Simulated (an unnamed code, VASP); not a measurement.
# CO2 in two plane-wave programs, part 2 of 2

One calculation is typed for both programs; each brings its own data sets. How far apart do they land? The cell is taken from a series of runs on this material, whose earlier steps may have relaxed, scaled, displaced or heated it; both programs get it as it stands.

VASP 6.6.1 and the unnamed code.

So far: Set-up; VASP: G0W0 gap, PBE0 form with 50 % exact exchange with an exact-exchange share of 0.5.

## Step 3: unnamed code: G0W0 gap, PBE0 form with 50 % exact exchange with an exact-exchange share of 0.5

Level of this step: the unnamed code beside VASP: G0W0 on Kohn-Sham DFT, plane waves, PBE0 form with 50 % exact exchange (unnamed code).

The unnamed code runs on its PAW soft_1 files.

The same cell, functional and mesh now go to the unnamed code, which takes its cutoff from its data sets.

File input.yaml:

```yaml
crystal:
  lattice:
    - [5.49707328, 0.0, 0.0]
    - [0.0, 5.49707328, 0.0]
    - [0.0, 0.0, 5.49707328]
  atoms:
    - { symbol: C, position: [0.0, 0.0, 0.0] }
    - { symbol: C, position: [0.5, 0.0, 0.5] }
    - { symbol: C, position: [0.5, 0.5, 0.0] }
    - { symbol: C, position: [0.0, 0.5, 0.5] }
    - { symbol: O, position: [0.12253698, 0.12253698, 0.12253698] }
    - { symbol: O, position: [0.37746302, 0.87746302, 0.62253698] }
    - { symbol: O, position: [0.62253698, 0.37746302, 0.87746302] }
    - { symbol: O, position: [0.87746302, 0.62253698, 0.37746302] }
    - { symbol: O, position: [0.87746302, 0.87746302, 0.87746302] }
    - { symbol: O, position: [0.62253698, 0.12253698, 0.37746302] }
    - { symbol: O, position: [0.37746302, 0.62253698, 0.12253698] }
    - { symbol: O, position: [0.12253698, 0.37746302, 0.62253698] }
kpoints:
  mp_grid: { grid: [2, 2, 2] }
hamiltonian:
  xc: { exchange: pbe, correlation: pbe, exx: { coeff: 0.5 } }
  pseudopotentials: { kind: paw, paw: { folder: soft_1 } }
scf:
  occupations: { method: fixed }
gw:
  n_empty_bands: 692
  ecut_chi: 150.0
  qp_bands: [v4, c4]
  qp_kpoints: band_edges
  screening: { model: contour_deformation }
```

On the command line:

```sh
$ dft run input.yaml --threads 2 --pin off --max-ram 73728MiB --backend cuda --events-out ev --progress --plain --runs-dir out --devices 1 --max-vram 13GiB
```

Numbers of over 12 decimals in the logs are rounded to 6 here.

Output:

```text
GPUs: using 1 of 1 available (devices: 1).
Engine: dft, x86_64-unknown-linux-gnu
Pseudopotentials: kind: paw
Pseudopotential: C, paw, valence charge 4, recommended cutoff 420 eV (normal), soft_1/C.paw
Pseudopotential: O, paw, valence charge 6, recommended cutoff 420 eV (normal), soft_1/O.paw
Functional definition: unnamed
  parameter a_1 = 0.5
  exchange = (1 - a_1)*pbe_x + a_1*exact_x
  correlation = pbe_c
davidson cushion auto → on  (no smearing: the cushion is to keep the highest requested band from converging to the state above it; pin scf.eigensolver.cushion to override)
device memory: the entry about to start is reckoned to put 1.7 GiB on a device that reports 39.5 GiB free (of which the cap on the GPU budget leaves the run 13.0 GiB)
GPU FFT provider: cuFFT
GPU libraries: cuBLAS 13.8.2, cuFFT 12.4.0, cuSOLVER 12.3.4
Crystal: 12 atoms, lattice volume = 166.110 Å³
Basis set: ecut = 420 eV, 3239 PW (Γ)
Bands: 44, of which v1, the nominal top of the filled ones, is band 32 counted from 1 (31 counted from 0)
Symmetry: 24 space group operations
Space group: Pa-3 (ITA 205), of the structure as read, at distance tolerance 5.5e-5 Å
k-points: 4 of 8
Non-local potential: C, projectors of the file, l = 0: 2, l = 1: 2, l = 2: 1
Non-local potential: O, projectors of the file, l = 0: 2, l = 1: 2, l = 2: 1
PAW form: soft (Blöchl's): semilocal exchange-correlation on the pseudo side does not see the compensation charge
PAW frozen core: C, regenerated for the run's functional, and the local potential with it (the file was generated under x = pbe(κ = 0.804, μ = 0.219515), c = pbe(β = 0.066725))
PAW frozen core: O, regenerated for the run's functional, and the local potential with it (the file was generated under x = pbe(κ = 0.804, μ = 0.219515), c = pbe(β = 0.066725))
PAW one-centre angular grid: C, 110 points (default); XC on 64 Gauss nodes
PAW one-centre angular grid: O, 110 points (default); XC on 64 Gauss nodes
Initial density: superposition of atomic densities (chi_scale 0.1, normalization cell, long waves kept (reshape's long-wave potential 0.02 eV rms))
Initial wavefunctions: pseudopotential atomic-orbital guess
GPU buffer pool allocated for 64000 grid points (all kernels)
GPU transforms: local potential and band sums: pruned to the plane-wave sphere, on 40×40×40
Functional: x = pbe(κ = 0.804, μ = 0.219515), c = pbe(β = 0.066725), warm-up for x = 0.5 pbe(κ = 0.804, μ = 0.219515) + 0.5 exact, c = pbe(β = 0.066725)
SCF iter   1: F=—  HF=-5542.940526 eV  |F-HF|=—  |Δ(HF+E_count)|=         —  Δρ=9.96e-2  dr2=1.20e1  ethr=1.00e-1  ⟨swp⟩=4.0  Hψ=596  notcnv=0
preconditioner: auto → none  [insulator: Δε(μ)=7.887 eV  Ē_g=16.630 eV  n_scr=32 (ndim 8)  ℏωp=23.0 eV  f_vac=0.064]
SCF iter   2: F=—  HF=-5539.973142 eV  |F-HF|=—  |Δ(HF+E_count)|=    2.97e0  Δρ=4.98e-2  dr2=2.03e0  ethr=1.87e-2  ⟨swp⟩=3.2  Hψ=492  notcnv=0
SCF iter   3: F=—  HF=-5539.570138 eV  |F-HF|=—  |Δ(HF+E_count)|=   4.03e-1  Δρ=1.99e-2  dr2=3.89e-1  ethr=3.18e-3  ⟨swp⟩=3.0  Hψ=430  notcnv=0
SCF iter   4: F=—  HF=-5539.543783 eV  |F-HF|=—  |Δ(HF+E_count)|=   2.64e-2  Δρ=8.83e-3  dr2=7.22e-2  ethr=6.08e-4  ⟨swp⟩=2.0  Hψ=388  notcnv=0
iter 5 solved again at ethr=6.35e-6 eV; its pass at ethr=1.13e-4 eV (dr2=4.06e-3 eV) is discarded
SCF iter   5: F=-5539.536724 eV  HF=-5539.538686 eV  |F-HF|=1.96e-3  |Δ(HF+E_count)|=   5.10e-3  Δρ=1.81e-3  dr2=3.95e-3  ethr=6.35e-6  ⟨swp⟩=3.5  Hψ=821  notcnv=0
SCF 1 stopped early in 5 iterations: F = -5539.536724 eV  dr2 = 3.95e-3
  greatest PAW one-centre occupation: 0.882 electrons in one spin orbital (limit 2), on the O atom at site 11 (counted from 0), in its partial waves of l = 0
device memory: the entry about to start is reckoned to put 2.4 GiB on a device that reports 39.1 GiB free (of which the cap on the GPU budget leaves the run 13.0 GiB)
GPU FFT provider: cuFFT
GPU libraries: cuBLAS 13.8.2, cuFFT 12.4.0, cuSOLVER 12.3.4
Initial density: handed on by an earlier stage of this run
Initial wavefunctions: those handed on with the density
GPU buffer pool allocated for 64000 grid points (all kernels)
GPU transforms: local potential and band sums: pruned to the plane-wave sphere, on 40×40×40
Functional: x = 0.5 pbe(κ = 0.804, μ = 0.219515) + 0.5 exact, c = pbe(β = 0.066725)
Exchange kernel: α = 0.5000, full range, Wigner–Seitz truncation, v(0) = 4142.5324 eV·Å³, q-mesh 2×2×2, nearest image of the exchange supercell L = 10.99 Å, pair-density grid 30×30×30, without the augmentation charges, whose exchange is taken in its separable form by FFT convolution over the k-point mesh (sized by the pseudopotential files, 40×40×40 at the most), smooth part of the exact exchange by density-matrix convolution in up to 845.6 MiB of GPU memory as planned if the GPU has room (build and FFT work areas not counted)
Frozen-core exchange: fock
[...]
SCF iter   3: F=—  HF=-5536.835337 eV  |F-HF|=—  |Δ(HF+E_count)|=   5.14e-5  Δρ=7.52e-5  dr2=9.69e-6  ethr=7.88e-9  ⟨swp⟩=4.8  Hψ=670  notcnv=0
SCF iter   4: F=—  HF=-5536.835340 eV  |F-HF|=—  |Δ(HF+E_count)|=   2.58e-6  Δρ=4.41e-5  dr2=3.02e-6  ethr=7.88e-9  ⟨swp⟩=4.0  Hψ=473  notcnv=0  defer=2
SCF iter   5: F=—  HF=-5536.835339 eV  |F-HF|=—  |Δ(HF+E_count)|=   8.20e-7  Δρ=1.34e-5  dr2=2.53e-7  ethr=4.59e-9  ⟨swp⟩=3.8  Hψ=530  notcnv=0  defer=2
[...]
SCF iter   2: F=-5536.835356 eV  HF=-5536.835357 eV  |F-HF|=2.25e-8  |Δ(HF+E_count)|=   7.50e-8  Δρ=8.14e-6  dr2=4.69e-8  ethr=4.81e-11  ⟨swp⟩=2.5  Hψ=911  notcnv=0
SCF 4 converged in 2 iterations: F = -5536.835356 eV  dr2 = 4.69e-8
  greatest PAW one-centre occupation: 0.888 electrons in one spin orbital (limit 2), on the O atom at site 10 (counted from 0), in its partial waves of l = 0
hybrid outer 3: dexx = +1.137e-7 eV, tail = 1.05e-7 eV, Δε = 1.82e-4 eV (about 5.13e-5 eV left of the loop's levels)
device memory: the entry about to start is reckoned to put 4.0 GiB on a device that reports 40.2 GiB free (of which the cap on the GPU budget leaves the run 13.0 GiB)
NSCF: frozen V_eff on 4 k-points
Exchange-term sweep: 0 of 4 (spin, k) points
Exchange-term sweep: 1 of 4 (spin, k) points
Exchange-term sweep: 2 of 4 (spin, k) points
Exchange-term sweep: 3 of 4 (spin, k) points
Exchange-term sweep: 4 of 4 (spin, k) points
G₀W₀ screening: q 1/4
[... further progress lines ...]
hybrid SCF converged: 3 outer / 14 inner (+5 warm-up), last move |dexx| = 1.14e-7 eV, tail = 1.05e-7 eV
Stability not checked: this state was not tested for a lower state beside it, because the functional holds exact exchange (a hybrid, or Hartree-Fock), whose exchange loop this test does not read (fock_operator; see scf.lower_state_search)
Free energy (F): -5536.835357 eV
Frozen-core exchange: fock
Harris-Foulkes:  -5536.835357 eV  (|F-HF|=2.25e-8)
Internal energy: -5536.835357 eV  (E = F + TS)
E sigma→0 (E₀):  -5536.835357 eV
Fermi energy:    -4.998412 eV
--- Per-component energies (eV) ---
  E_band       = -865.570891
  E_kinetic    = 1689.980346
  E_local      = -4582.226554  (includes V_loc(G=0)·N_el)
  E_nonlocal   = 498.842551
  E_hartree    = 1573.005804
  E_xc         = -404.713186
  E_vxc        = -510.118114  (∫ρ·V_xc dr)
  E_exx        = -430.489063  (= α·E_x^exact, valence–valence)
  E_paw        = -1611.027245  (= ΣΔE_a)
  E_vpaw       = -247.089562  (= ΣTr[D̂ρ^β])
  E_aug_tail   = 0.006038  (compensation charges beyond the density's cutoff)
  E_ewald      = -2269.675893
  E_core_change = -0.538155  (= ΣΔE_core)
  E_smearing   = -0.000000  (= −TS)
  E_closure    = 0.000000  (closes the sum)
  Σ components = -5536.835357   (vs F -5536.835357, Δ=9.09e-13)
--- Band table (eV) ---
  k-point 0: bands = [... 28 lower, -5.2564, -5.2564, -4.9984, -4.9984, 7.0049, 8.6365, 8.6365, 8.6365, ... 4 higher]
  k-point 1: bands = [... 28 lower, -5.3911, -5.3911, -5.0942, -5.0942, 8.5317, 8.5317, 8.6956, 8.6956, ... 4 higher]
  k-point 2: bands = [... 28 lower, -5.3567, -5.3567, -5.3567, -5.3567, 8.5083, 8.5083, 8.5083, 8.5083, ... 4 higher]
  k-point 3: bands = [... 28 lower, -5.4068, -5.4068, -5.4068, -5.4068, 8.5435, 8.5435, 8.5435, 8.5435, ... 4 higher]
  guard bands above this table: 4 of the run's 44 bands. The solve was not asked for them (output.publish_guard_bands: true or output.eigenvalues: true publishes all)
--- G₀W₀: contour deformation, 5 samples at zero and on the imaginary axis and 0 off it, 8 q-points, 692 empty bands' worth ---
  eigenvalues of the whole cell's RPA ε∞ on this k-mesh (on a slab, of 1 + 4πα/V) = 1.6695, 1.6695, 1.6695; static W/v taken at q = 0 is 0.598999
  gw.qp_kpoints: band_edges: 4 of 4 stored k-points solved, in 1 pass; an edge of the gap read off the rows below is read off those points alone
    ik  band        ε_KS         Σx   Σc(E_QP)       V_xc       Z   E_QP_lin       E_QP  E_QP is
     0    29     -5.2564   -25.9238     2.3083   -23.7231  0.8746    -5.1489    -5.1488  root
     0    30     -5.2564   -25.9238     2.3083   -23.7231  0.8746    -5.1489    -5.1488  root
     0    31     -4.9984   -26.2383     2.2988   -24.0729  0.8743    -4.8651    -4.8650  root
     0    32     -4.9984   -26.2383     2.2988   -24.0729  0.8743    -4.8651    -4.8650  root
     0    33      7.0049    -5.6613    -2.6891    -8.5508  0.9194     7.2054     7.2053  root
     0    34      8.6365    -9.9686    -2.7218   -13.7528  0.8953     9.7015     9.6988  root
     0    35      8.6365    -9.9686    -2.7218   -13.7528  0.8953     9.7015     9.6988  root
     0    36      8.6365    -9.9686    -2.7218   -13.7528  0.8953     9.7015     9.6988  root
     1    29     -5.3911   -25.7920     2.3184   -23.5699  0.8747    -5.2948    -5.2947  root
     1    30     -5.3911   -25.7920     2.3184   -23.5699  0.8747    -5.2948    -5.2947  root
     1    31     -5.0942   -26.1461     2.3046   -23.9675  0.8743    -4.9682    -4.9681  root
     1    32     -5.0942   -26.1461     2.3046   -23.9675  0.8743    -4.9682    -4.9681  root
     1    33      8.5317    -9.2162    -2.7657   -12.9364  0.8986     9.4882     9.4861  root
     1    34      8.5317    -9.2162    -2.7657   -12.9364  0.8986     9.4882     9.4861  root
     1    35      8.6956    -6.5126    -2.8541    -9.7833  0.9116     9.1126     9.1121  root
     1    36      8.6956    -6.5126    -2.8541    -9.7833  0.9116     9.1126     9.1121  root
     2    29     -5.3567   -25.8302     2.3181   -23.6127  0.8746    -5.2561    -5.2561  root
     2    30     -5.3567   -25.8302     2.3181   -23.6127  0.8746    -5.2561    -5.2561  root
     2    31     -5.3567   -25.8302     2.3181   -23.6127  0.8746    -5.2561    -5.2561  root
     2    32     -5.3567   -25.8302     2.3181   -23.6127  0.8746    -5.2561    -5.2561  root
     2    33      8.5083    -8.9464    -2.7620   -12.6116  0.9000     9.4133     9.4115  root
     2    34      8.5083    -8.9464    -2.7620   -12.6116  0.9000     9.4133     9.4115  root
     2    35      8.5083    -8.9464    -2.7620   -12.6116  0.9000     9.4133     9.4115  root
     2    36      8.5083    -8.9464    -2.7620   -12.6116  0.9000     9.4133     9.4115  root
     3    29     -5.4068   -25.6945     2.3110   -23.4737  0.8749    -5.3166    -5.3166  root
     3    30     -5.4068   -25.6945     2.3110   -23.4737  0.8749    -5.3166    -5.3166  root
     3    31     -5.4068   -25.6945     2.3110   -23.4737  0.8749    -5.3166    -5.3166  root
     3    32     -5.4068   -25.6945     2.3110   -23.4737  0.8749    -5.3166    -5.3166  root
     3    33      8.5435    -9.8528    -2.7143   -13.6190  0.8958     9.5979     9.5954  root
     3    34      8.5435    -9.8528    -2.7143   -13.6190  0.8958     9.5979     9.5954  root
     3    35      8.5435    -9.8528    -2.7143   -13.6190  0.8958     9.5979     9.5954  root
     3    36      8.5435    -9.8528    -2.7143   -13.6190  0.8958     9.5979     9.5954  root
```

Elapsed: 39 s, on 1 × NVIDIA H100 80GB HBM3 (shared by up to 6 runs) with 2 threads of AMD EPYC 7R13 (Zen 3), shared host; peak memory 1.6 GiB.

## Step 4: Comparison

Known differences besides the potentials themselves: exact exchange at q = 0 is treated differently, which shows on coarse meshes; VASP keeps PBE cores, the unnamed code makes them for the functional; fixed occupations in the unnamed code, narrow Gaussian smearing in VASP; the cutoff is 420 eV in the unnamed code and 440 eV in VASP; the unnamed code integrates over frequency by contour deformation, VASP on a grid of NOMEGA points; the unnamed code's G0W0 levels solve the quasiparticle equation, VASP's are linearised. Total energies have different zeros and are not compared.

Both answers:

```csv
quantity,unnamed code,VASP,difference
G0W0 gap on the mesh (eV),12.07,12.10,-0.03
Kohn-Sham gap under it (eV),12.00,12.04,-0.03
```

## Step 5: Outcome

| Property | Result |
| --- | --- |
| difference in G0W0 gap on the mesh (G0W0 gap, PBE0 form with 50 % exact exchange with an exact-exchange share of 0.5) | -0.025 eV |

The difference in G0W0 gap on the mesh is -0.025 eV (G0W0 gap, PBE0 form with 50 % exact exchange with an exact-exchange share of 0.5). How closely two codes agree says nothing of how well the functional describes the real material.

[Lines on the potential files, build, host, timing and source positions are cut from VASP's logs without a mark.]

[Logs are printed without paths, hosts, clocks, repeated set-up lines and the standing remarks that a program may print on its own settings, such as how far it seeks lower states.]

[Hosts, paths, dates, database ids (printed as entryN), source tags and the programs' standing remarks are cut or masked in the printed files.]
